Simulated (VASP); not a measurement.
# Nd2CdC2: single point with PBE

Crystal: Nd2CdC2.

```
Nd Cd C
1.0
     6.34609   -2.06756   -0.01161
     6.34609    2.06756   -0.01161
    -1.69220    0.00000    4.31294
Nd Cd C
2 1 2
Direct
  0.66376 0.66376 0.66269
  0.33624 0.33624 0.33731
  0.00000 0.00000 0.00000
  0.27192 0.27192 0.77178
  0.72808 0.72808 0.22822
```

The cell was generated, and may not be a known phase.

| Quantity | Value |
| --- | --- |
| Program | VASP 6.6.1 |
| Task | single point |
| Functional | PBE |
| Potentials or basis | VASP PAW PBE potentials, release 64 (Nd, Cd, C) |
| Cutoff | 600 eV |
| k mesh | 4 × 4 × 4 |
| Occupations | gaussian, width 0.2 eV |
| Spin | no spin polarisation |

```
Pressure               : -8.3 GPa
Largest force          : 0.957 eV/Å
Band gap on the k mesh : zero (bands 24 and 25 overlap by 0.06 eV)
```

Forces on the atoms (eV/Å):
```
Nd   0.880  0.000  0.376
Nd  -0.880  0.000 -0.376
Cd   0.000  0.000  0.000
C   -0.200  0.000 -0.077
C    0.200  0.000  0.077
```

Stress tensor (GPa, compression positive):
```
 -5.78   0.00   2.16
  0.00  -8.45   0.00
  2.16   0.00 -10.53
```

Levels at points of the mesh, in eV from the Fermi level:
```
           k point  band 20  band 21  band 22  band 23  band 24  band 25  band 26  band 27
(0.00, 0.00, 0.00)    -1.12    -0.85    -0.55     0.02     0.05     0.09     0.14     0.14
(0.50, 0.00, 0.00)    -1.05    -0.90    -0.64     0.05     0.09     0.09     0.12     0.13
(0.50, 0.50, 0.00)    -0.93    -0.72    -0.44     0.02     0.06     0.08     0.09     0.10
(0.00, 0.00, 0.50)    -1.29    -1.25    -0.74    -0.34     0.10     0.13     0.14     0.14
(0.50, 0.00, 0.50)    -0.85    -0.62    -0.52    -0.26    -0.13     0.06     0.17     0.17
(0.50, 0.50, 0.50)    -1.29    -1.26    -0.74    -0.35     0.10     0.13     0.14     0.14
```

Run time: 5.3 min on 1 thread of AMD EPYC 9R45 96-Core Processor (Zen 5), on a shared host, peak memory 0.39 GiB.

Caveat: the k points lie up to 0.40 Å⁻¹ apart; the highest band isn't always empty, so the run may have too few bands; spin-orbit coupling is left out, which moves the levels of the heavy elements; semilocal functionals describe open f shells poorly, which spoils levels, moments and volumes. Spin polarisation is off, so any magnetic state and its effect on volume and gap are missing.

A second look at the settings:

There is a warning in the output of the VASP run above:

```
Your highest band is occupied at some k-points! Unless you are
performing a calculation for an insulator or semiconductor, without
unoccupied bands, you have included TOO FEW BANDS!! Please increase
the parameter NBANDS in file INCAR to ensure that the highest band
is unoccupied at all k-points. It is always recommended to include
a few unoccupied bands to accelerate the convergence of
molecular-dynamics runs (even for insulators or semiconductors),
since the presence of unoccupied bands improves wavefunction
prediction and helps to suppress 'band-crossings'.
```

With 32 bands the highest one wasn't always empty. A run without an empty band can't tell whether further states should be occupied, and if they should, its results are off.

The run was repeated with this line in the INCAR, and nothing else changed:

```
NBANDS = 45
```

The warning no longer appears.

|  | first run | second run |
| --- | --- | --- |
| pressure (GPa) | -8.25 | -8.19 |
| largest force on an atom (eV/Å) | 0.957 | 0.956 |

Here the values hardly move, which could only be known by checking.

Both runs used VASP 6.6.1, the later one in a build with local bug fixes. The second took 7.3 min on one core of an Intel Xeon Platinum 8375C, on a shared host.

The run was launched with:

```sh
cat potpaw_PBE.64/Nd/POTCAR potpaw_PBE.64/Cd/POTCAR potpaw_PBE.64/C/POTCAR > POTCAR
mpirun -np 1 vasp_std > vasp.out
```
